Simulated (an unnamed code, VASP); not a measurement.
# GeSe2 in two plane-wave programs, part 2 of 2

One calculation is typed for both programs; each brings its own data sets. How far apart do they land? The cell is taken from a series of runs on this material, whose earlier steps may have relaxed, scaled, displaced or heated it; both programs get it as it stands.

VASP 6.6.1 and the unnamed code.

So far. Step 2 (VASP: G0W0 gap, HSE06): The k-mesh is coarse for exact exchange; levels may shift by about 0.1 eV on a finer one. The PAW data sets were made with PBE, which is usual practice but a small mismatch for other functionals.

### 3. The unnamed code: G0W0 gap, HSE06

Level of this step: the unnamed code beside VASP: G0W0 on Kohn-Sham DFT, plane waves, HSE06 (unnamed code).

The unnamed code runs on its PAW soft_1 files.

The same cell, functional and mesh now go to the unnamed code, which takes its cutoff from its data sets.

The input, input.yaml:

```yaml
crystal:
  lattice:
    - [3.5953584456, 0.0, 0.0]
    - [-1.7976792228, 3.1136717496, 0.0]
    - [0.0, 0.0, 41.1]
  atoms:
    - { symbol: Ge, position: [0.0, 0.0, 0.4281326308] }
    - { symbol: Se, position: [0.3333333333, 0.6666666667, 0.4651681208] }
    - { symbol: Se, position: [0.6666666667, 0.3333333333, 0.3911688026] }
    - { symbol: Ge, position: [0.0, 0.0, 0.5718673692] }
    - { symbol: Se, position: [0.3333333333, 0.6666666667, 0.6088311974] }
    - { symbol: Se, position: [0.6666666667, 0.3333333333, 0.5348318792] }
  periodic: [true, true, false]
kpoints:
  mp_grid: { grid: [3, 3, 1] }
hamiltonian:
  xc: hse06
  pseudopotentials: { kind: paw, paw: { folder: soft_1 } }
scf:
  occupations: { method: fixed }
gw:
  n_empty_bands: 325
  ecut_chi: 46
  qp_bands: [v2, c2]
  qp_kpoints: band_edges
  screening: { model: contour_deformation }
```

Run with:

```sh
> dft run input.yaml --threads 4 --pin off --max-ram 17510MiB --backend cpu --events-out ev --progress --plain --runs-dir out
```

Numbers of over 12 decimals in the logs are rounded to 6 here.

The program printed:

```text
exact exchange: scf.exx.singularity resolves to wigner_seitz, which cuts the screened interaction at the faces of the exchange supercell's Wigner-Seitz cell, so that each pair interacts once, at the shortest of its separations (the periodic images that this leaves out come, for a point-like exchange hole, to about 0.003 eV on a filled level). The cut falls within the interaction's reach, and what an exchange supercel [...]
Engine: dft, aarch64-unknown-linux-gnu
Pseudopotentials: kind: paw
Pseudopotential: Ge, paw, valence charge 14, recommended cutoff 420 eV (normal), soft_1/Ge.paw
Pseudopotential: Se, paw, valence charge 16, recommended cutoff 420 eV (normal), soft_1/Se.paw
Functional definition: HSE06
  parameter a = 0.25
  parameter omega = 0.11/bohr
  exchange = pbe_x - a*pbe_x_sr(omega) + a*exact_x_sr(omega)
  correlation = pbe_c
davidson cushion auto → on  (no smearing: the cushion is to keep the highest requested band from converging to the state above it; pin scf.eigensolver.cushion to override)
Crystal: 6 atoms, lattice volume = 460.105 Å³
Basis set: ecut = 420 eV, 8861 PW (Γ)
Bands: 56, of which v1, the nominal top of the filled ones, is band 46 counted from 1 (45 counted from 0)
Symmetry: 12 space group operations
Space group: P-3m1 (ITA 164), of the structure as read, at distance tolerance 7.7e-5 Å
k-points: 3 of 9
Non-local potential: Ge, projectors of the file, l = 0: 2, l = 1: 2, l = 2: 3, l = 3: 1
Non-local potential: Se, projectors of the file, l = 0: 2, l = 1: 2, l = 2: 3, l = 3: 1
PAW form: soft (Blöchl's): semilocal exchange-correlation on the pseudo side does not see the compensation charge
PAW frozen core: Ge, regenerated for the run's functional, and the local potential with it (the file was generated under x = pbe(κ = 0.804, μ = 0.219515), c = pbe(β = 0.066725))
PAW frozen core: Se, regenerated for the run's functional, and the local potential with it (the file was generated under x = pbe(κ = 0.804, μ = 0.219515), c = pbe(β = 0.066725))
PAW one-centre angular grid: Ge, 590 points (default); XC on 64 Gauss nodes
PAW one-centre angular grid: Se, 590 points (default); XC on 64 Gauss nodes
Initial density: superposition of atomic densities (neutral atoms: chi_scale 0, normalization atom)
Initial wavefunctions: pseudopotential atomic-orbital guess
Functional: x = pbe(κ = 0.804, μ = 0.219515), c = pbe(β = 0.066725), warm-up for x = pbe(κ = 0.804, μ = 0.219515) + 0.25 (exact − pbe) at short range (hse, ω = 0.207870 Å⁻¹), c = pbe(β = 0.066725); HSE06 as pw.x's `hse` composes it (authors' and Libxc's form: `xc: wpbeh`)
iter 1 solved again at ethr=1.67e-3 eV; its pass at ethr=1.00e-1 eV (dr2=1.54e0 eV) is discarded
SCF iter   1: F=—  HF=-30465.989232 eV  |F-HF|=—  |Δ(HF+E_count)|=         —  Δρ=1.93e-2  dr2=1.49e0  ethr=1.67e-3  ⟨swp⟩=7.3  Hψ=981  notcnv=0
preconditioner: auto → none  [insulator: Δε(μ)=0.679 eV  Ē_g=10.150 eV  n_scr=68 (ndim 8)  ℏωp=9.8 eV  f_vac=0.696]
SCF iter   2: F=—  HF=-30465.750548 eV  |F-HF|=—  |Δ(HF+E_count)|=   2.39e-1  Δρ=8.60e-3  dr2=3.80e-1  ethr=1.62e-3  ⟨swp⟩=3.3  Hψ=437  notcnv=0
SCF iter   3: F=—  HF=-30465.849192 eV  |F-HF|=—  |Δ(HF+E_count)|=   9.86e-2  Δρ=6.34e-3  dr2=1.25e0  ethr=4.13e-4  ⟨swp⟩=4.0  Hψ=447  notcnv=0  recentre
SCF iter   4: F=—  HF=-30465.808517 eV  |F-HF|=—  |Δ(HF+E_count)|=   4.07e-2  Δρ=4.89e-3  dr2=1.03e0  ethr=4.13e-4  ⟨swp⟩=5.3  Hψ=444  notcnv=0  defer=1
iter 5 solved again at ethr=1.43e-5 eV; its pass at ethr=4.13e-4 eV (dr2=1.31e-2 eV) is discarded
SCF iter   5: F=—  HF=-30465.717895 eV  |F-HF|=—  |Δ(HF+E_count)|=   9.06e-2  Δρ=1.75e-3  dr2=1.34e-2  ethr=1.43e-5  ⟨swp⟩=3.3  Hψ=800  notcnv=0
SCF iter   6: F=—  HF=-30465.718240 eV  |F-HF|=—  |Δ(HF+E_count)|=   3.45e-4  Δρ=3.22e-4  dr2=3.54e-4  ethr=1.43e-5  ⟨swp⟩=3.0  Hψ=393  notcnv=0
SCF iter   7: F=—  HF=-30465.718318 eV  |F-HF|=—  |Δ(HF+E_count)|=   7.84e-5  Δρ=1.36e-4  dr2=7.38e-5  ethr=3.84e-7  ⟨swp⟩=4.7  Hψ=609  notcnv=0
SCF iter   8: F=-30465.718311 eV  HF=-30465.718312 eV  |F-HF|=1.07e-6  |Δ(HF+E_count)|=   5.93e-6  Δρ=5.33e-5  dr2=8.51e-6  ethr=8.02e-8  ⟨swp⟩=3.0  Hψ=421  notcnv=0
SCF 1 stopped early in 8 iterations: F = -30465.718311 eV  dr2 = 8.51e-6
  greatest PAW one-centre occupation: 1.000 electrons in one spin orbital (limit 2), on the Se atom at site 5 (counted from 0), in its partial waves of l = 2
Initial density: handed on by an earlier stage of this run
Initial wavefunctions: those handed on with the density
Functional: x = pbe(κ = 0.804, μ = 0.219515) + 0.25 (exact − pbe) at short range (hse, ω = 0.207870 Å⁻¹), c = pbe(β = 0.066725); HSE06 as pw.x's `hse` composes it (authors' and Libxc's form: `xc: wpbeh`)
Exchange kernel: α = 0.2500, screened, ω = 0.2079 Å⁻¹, Wigner–Seitz truncation, v(0) = 956.0252 eV·Å³, q-mesh 3×3×1, nearest image of the exchange supercell L = 10.79 Å, pair-density grid 15×15×160, without the augmentation charges, whose exchange is taken in its separable form by FFT convolution over the k-point mesh (sized by the pseudopotential files, 24×24×288 at the most), smooth part of the exact exchange by density-matrix convolution
Frozen-core exchange: fock
[...]
preconditioner: auto → none  [insulator: Δε(μ)=1.143 eV  Ē_g=11.355 eV  n_scr=68 (ndim 8)  ℏωp=9.8 eV  f_vac=0.700]
SCF iter   2: F=—  HF=-30473.238174 eV  |F-HF|=—  |Δ(HF+E_count)|=   4.17e-2  Δρ=1.13e-3  dr2=6.86e-3  ethr=9.25e-8  ⟨swp⟩=6.0  Hψ=777  notcnv=0  defer=2
SCF iter   3: F=—  HF=-30473.265993 eV  |F-HF|=—  |Δ(HF+E_count)|=   2.78e-2  Δρ=8.50e-4  dr2=2.18e-3  ethr=9.25e-8  ⟨swp⟩=5.7  Hψ=746  notcnv=0
SCF iter   4: F=—  HF=-30473.265289 eV  |F-HF|=—  |Δ(HF+E_count)|=   7.05e-4  Δρ=1.70e-4  dr2=1.38e-4  ethr=9.25e-8  ⟨swp⟩=4.3  Hψ=573  notcnv=0
SCF iter   5: F=-30473.265700 eV  HF=-30473.265708 eV  |F-HF|=8.22e-6  |Δ(HF+E_count)|=   4.20e-4  Δρ=7.94e-5  dr2=2.07e-5  ethr=9.25e-8  ⟨swp⟩=5.0  Hψ=511  notcnv=0
SCF 2 stopped early in 5 iterations: F = -30473.265700 eV  dr2 = 2.07e-5
hybrid outer 1: dexx = +3.266e-2 eV, tail = 3.91e-4 eV
Exchange kernel: α = 0.2500, screened, ω = 0.2079 Å⁻¹, Wigner–Seitz truncation, v(0) = 956.0252 eV·Å³, q-mesh 3×3×1, nearest image of the exchange supercell L = 10.79 Å, pair-density grid 15×15×160, without the augmentation charges, whose exchange is taken in its separable form by FFT convolution over the k-point mesh (sized by the pseudopotential files, 24×24×288 at the most), smooth part of the exact exchange by density-matrix convolution
Frozen-core exchange: fock
SCF iter   1: F=—  HF=-30473.266576 eV  |F-HF|=—  |Δ(HF+E_count)|=         —  Δρ=4.25e-5  dr2=9.05e-6  ethr=2.12e-6  ⟨swp⟩=2.3  Hψ=373  notcnv=0
preconditioner: auto → none  [insulator: Δε(μ)=1.159 eV  Ē_g=11.360 eV  n_scr=68 (ndim 8)  ℏωp=9.8 eV  f_vac=0.700]
iter 2 solved again at ethr=8.30e-10 eV; its pass at ethr=9.48e-9 eV (dr2=7.63e-7 eV) is discarded
SCF iter   2: F=—  HF=-30473.266581 eV  |F-HF|=—  |Δ(HF+E_count)|=   4.37e-6  Δρ=1.86e-5  dr2=1.10e-6  ethr=8.30e-10  ⟨swp⟩=2.3  Hψ=1034  notcnv=0
SCF iter   3: F=—  HF=-30473.266580 eV  |F-HF|=—  |Δ(HF+E_count)|=   2.16e-7  Δρ=8.02e-6  dr2=4.29e-7  ethr=8.30e-10  ⟨swp⟩=3.0  Hψ=401  notcnv=0
SCF iter   4: F=—  HF=-30473.266583 eV  |F-HF|=—  |Δ(HF+E_count)|=   2.07e-6  Δρ=5.42e-6  dr2=1.75e-7  ethr=1.50e-10  ⟨swp⟩=5.7  Hψ=641  notcnv=0
SCF iter   5: F=-30473.266582 eV  HF=-30473.266583 eV  |F-HF|=7.38e-9  |Δ(HF+E_count)|=   5.57e-8  Δρ=1.19e-6  dr2=9.24e-9  ethr=1.50e-10  ⟨swp⟩=4.0  Hψ=468  notcnv=0
SCF 3 converged in 5 iterations: F = -30473.266582 eV  dr2 = 9.24e-9
hybrid outer 2: dexx = +2.594e-6 eV, tail = 1.42e-7 eV, Δε = 7.24e-3 eV (about 3.06e-4 eV left of the loop's levels)
NSCF: frozen V_eff on 3 k-points
Exchange-term sweep: 0 of 3 (spin, k) points
Exchange-term sweep: 1 of 3 (spin, k) points
Exchange-term sweep: 2 of 3 (spin, k) points
Exchange-term sweep: 3 of 3 (spin, k) points
G₀W₀ screening: q 1/3
[... further progress lines ...]
NSCF: frozen V_eff on 1 k-points
hybrid SCF converged: 2 outer / 10 inner (+8 warm-up), last move |dexx| = 2.59e-6 eV, tail = 1.42e-7 eV
Stability not checked: this state was not tested for a lower state beside it, because the functional holds exact exchange (a hybrid, or Hartree-Fock), whose exchange loop this test does not read (fock_operator; see scf.lower_state_search)
Free energy (F): -30473.266583 eV
Frozen-core exchange: fock
Harris-Foulkes:  -30473.266583 eV  (|F-HF|=7.38e-9)
Internal energy: -30473.266583 eV  (E = F + TS)
E sigma→0 (E₀):  -30473.266583 eV
Fermi energy:    -6.049057 eV
--- Per-component energies (eV) ---
  E_band       = -3339.005092
  E_kinetic    = 626.253531
  E_local      = -462125.571026  (includes V_loc(G=0)·N_el)
  E_nonlocal   = -982.938748
  E_hartree    = 230626.537808
  E_xc         = -389.577622
  E_vxc        = -393.611169  (∫ρ·V_xc dr)
  E_exx        = -381.965630  (= α·E_x^exact, valence–valence)
  E_paw        = -12263.359912  (= ΣΔE_a)
  E_vpaw       = -952.284612  (= ΣTr[D̂ρ^β])
  E_aug_tail   = -0.001547  (compensation charges beyond the density's cutoff)
  E_ewald      = 214422.371184
  E_core_change = -5.014620  (= ΣΔE_core)
  E_smearing   = -0.000000  (= −TS)
  E_closure    = 0.000000  (closes the sum)
  Σ components = -30473.266583   (vs F -30473.266583, Δ=0.00e0)
--- Band table (eV) ---
  k-point 0: bands = [... 42 lower, -6.1655, -6.1655, -6.0491, -6.0491, -4.1432, -3.2570, -1.8227, -1.7086]
  k-point 1: bands = [... 42 lower, -7.4938, -6.8154, -6.4850, -6.2003, -4.8902, -4.4920, -1.0243, -0.7907]
  k-point 2: bands = [... 42 lower, -7.7749, -7.7749, -6.8852, -6.8852, -4.6083, -3.7678, -0.4816, -0.4816]
  the weakly bound empty levels are not read free of the cell's end (exact_exchange)
  guard bands above this table: 6 of the run's 56 bands. The solve was not asked for them (output.publish_guard_bands: true or output.eigenvalues: true publishes all)
--- G₀W₀: contour deformation, 7 samples at zero and on the imaginary axis and 1 off it, 9 q-points, 325 empty bands' worth ---
  eigenvalues of the whole cell's RPA ε∞ on this k-mesh (on a slab, of 1 + 4πα/V) = 1.2507, 7.2701, 7.2701; static W/v taken at q = 0 is 0.262512
  bands read: the sum over 371 bands ends inside a degenerate multiplet in 1 slot, whose members it reads at an even weight; the widest, k=2: bands 371 to 372 (counted from 1) at 1/2 each
  gw.qp_kpoints: band_edges: 3 of 3 stored k-points solved, in 1 pass; an edge of the gap read off the rows below is read off those points alone
    ik  band        ε_KS         Σx   Σc(E_QP)       V_xc       Z   E_QP_lin       E_QP  E_QP is
     0    45     -6.0491   -17.9364     2.1700   -16.2062  0.7324    -5.6145    -5.6093  root
     0    46     -6.0491   -17.9364     2.1700   -16.2062  0.7324    -5.6145    -5.6093  root
     0    47     -4.1432   -11.4597    -3.1903   -14.9029  0.7617    -3.8879    -3.8903  root
     0    48     -3.2570   -11.2095    -3.5173   -15.1893  0.7676    -2.7818    -2.7945  root
     1    45     -6.4850   -17.6082     2.2451   -15.7753  0.7202    -6.0788    -6.0727  root
     1    46     -6.2003   -17.7206     2.1447   -16.0364  0.7310    -5.7458    -5.7398  root
     1    47     -4.8902   -10.8151    -2.9062   -13.9831  0.7553    -4.6268    -4.6283  root
     1    48     -4.4920   -10.5056    -3.1290   -13.9548  0.7511    -4.1687    -4.1718  root
     2    45     -6.8852   -16.8854     2.0827   -15.2805  0.7221    -6.4164    -6.4074  root
     2    46     -6.8852   -16.8854     2.0827   -15.2805  0.7221    -6.4164    -6.4074  root
     2    47     -4.6083   -10.4551    -2.8984   -13.6269  0.7550    -4.3332    -4.3350  root
     2    48     -3.7678   -11.0493    -3.1799   -14.5976  0.7288    -3.3936    -3.3994  root
```

Elapsed: 3.2 min, on 4 threads of Arm Neoverse V2, shared host; peak memory 3.3 GiB.

### 4. Comparison

Known differences besides the potentials themselves: exact exchange at q = 0 is treated differently, which shows on coarse meshes; VASP keeps PBE cores, the unnamed code makes them for the functional; fixed occupations in the unnamed code, narrow Gaussian smearing in VASP; the unnamed code cuts the interaction across the vacuum, VASP repeats the sheet without a dipole correction; the data sets hold 92 valence electrons in the unnamed code (on its PAW soft_1 files) and 52 in VASP; the cutoff is 420 eV in the unnamed code and 400 eV in VASP; the unnamed code integrates over frequency by contour deformation, VASP on a grid of NOMEGA points; the unnamed code's G0W0 levels solve the quasiparticle equation, VASP's are linearised. Total energies have different zeros and are not compared.

Compared:

| quantity | unnamed code | VASP | difference |
| --- | --- | --- | --- |
| G0W0 gap on the mesh (eV) | 0.98 | 0.91 | +0.07 |
| Kohn-Sham gap under it (eV) | 1.16 | 1.19 | -0.03 |

Where the cell holds vacuum, a pressure given here is an average over it and none of the material.

### 5. What came out

```yaml
difference_in_g0w0_gap_on_the_mesh_g0w0_gap_hse06: 0.069 eV
```

**Reading.** The difference in G0W0 gap on the mesh is 0.069 eV (G0W0 gap, HSE06). The data sets hold unlike numbers of valence electrons (92 in the unnamed code and 52 in VASP), so part of the differences may come from the potentials. How closely two codes agree says nothing of how well the functional describes the real material.

### A fault in the set-up: too few frequencies

The main run discussed here is shown in an earlier part, not in this one.

The frequency grid of VASP's G0W0 run drew no warning, which doesn't mean that it is fine enough. NOMEGA = 64 has to cover frequencies up to 140 eV, and near 10 eV its points are 0.45 eV apart. Unless CSHIFT is set, fewer frequencies also mean a wider broadening of the response, and a wide broadening shifts the quasiparticle levels.

The cure is more frequencies, with the end of the grid's dense part (OMEGAMAX) set by hand. CSHIFT is fixed as well, or the broadening would change with every grid. After a fresh ground state and empty bands, the GW step runs with these changes:

```diff
-NOMEGA = 64
+NOMEGA = 384
+MAXMEM = 1400
+OMEGAMAX = 30
+CSHIFT = 0.2
```

MAXMEM only caps each rank's memory. Started by `mpirun -np 13 vasp_std`, it gives these band edges in OUTCAR:

```text
 k-point   1 :       0.0000    0.0000    0.0000
  band No.  KS-energies  QP-energies   sigma(KS)   V_xc(KS)     V^pw_x(r,r')   Z            occupation Imag(sigma)
    ...
     26      -3.4940      -2.8140     -12.2832     -13.0831     -14.8155       0.8501       2.0000       0.0057
    ...
 k-point   2 :       0.3333    0.0000    0.0000
  band No.  KS-energies  QP-energies   sigma(KS)   V_xc(KS)     V^pw_x(r,r')   Z            occupation Imag(sigma)
    ...
     27      -2.3016      -1.9882     -10.7052     -11.0626      -7.7996       0.8768       0.0000       0.0018
```

All runs of the test:

| run | NOMEGA | OMEGAMAX (eV) | CSHIFT (eV) | spacing near 10 eV (eV) | gap (eV) |
| --- | --- | --- | --- | --- | --- |
| first run | 64 | default | default | 0.45 | 0.912 |
| the same again | 64 | default | default | 0.45 | 0.912 |
| test | 192 | 30 | 0.4 | 0.29 | 0.898 |
| test | 192 | 30 | 0.2 | 0.29 | 0.816 |
| rerun | 384 | 30 | 0.2 | 0.14 | 0.826 |
| test | 384 | 30 | 0.1 | 0.14 | 0.799 |

Doubling the grid from 192 to 384 points moves the gap by 10 meV. Halving the broadening from 0.4 to 0.2 eV moves it by 83 meV, and halving it again by 27 meV. So the frequency integration is still uncertain by about 0.07 eV. Differences are taken before rounding. The first run was on 1 × NVIDIA H100 80GB HBM3 (shared with other runs) with 1 MPI rank × 4 threads of AMD EPYC 7R13 (Zen 3), shared host. The new runs used another build of VASP 6.6.1, on 13 MPI ranks of AMD EPYC (Zen 3) in a virtual machine, shared host.

The quasiparticle gap on this mesh is 0.83 eV, not 0.91 eV: the first grid put it 0.09 eV (10 %) too high. The GW correction to the starting gap is -0.37 eV in place of -0.28 eV. Anything else that rests on VASP's first quasiparticle levels still carries the first grid's error. The reruns keep the bands, response cutoff and k mesh of the first, so they say nothing about convergence in those.

Beside the unnamed code, whose run is unchanged:

| quantity (eV) | unnamed code | VASP, first | VASP, rerun | difference, first | difference, rerun |
| --- | --- | --- | --- | --- | --- |
| G0W0 gap | 0.98 | 0.91 | 0.83 | +0.07 | +0.16 |

The two programs' G0W0 gaps were 0.07 eV apart, and now are 0.16 eV apart. The error from VASP's frequency grid had made them look closer than they are.

[Lines on the potential files, build, host, timing and source positions are cut from VASP's logs without a mark.]

[Logs are printed without paths, hosts, clocks, repeated set-up lines and the standing remarks that a program may print on its own settings, such as how far it seeks lower states.]

[Hosts, paths, dates, database ids (printed as entryN), source tags and the programs' standing remarks are cut or masked in the printed files.]

[VASP runs that did not converge can be left out without a line of their own.]
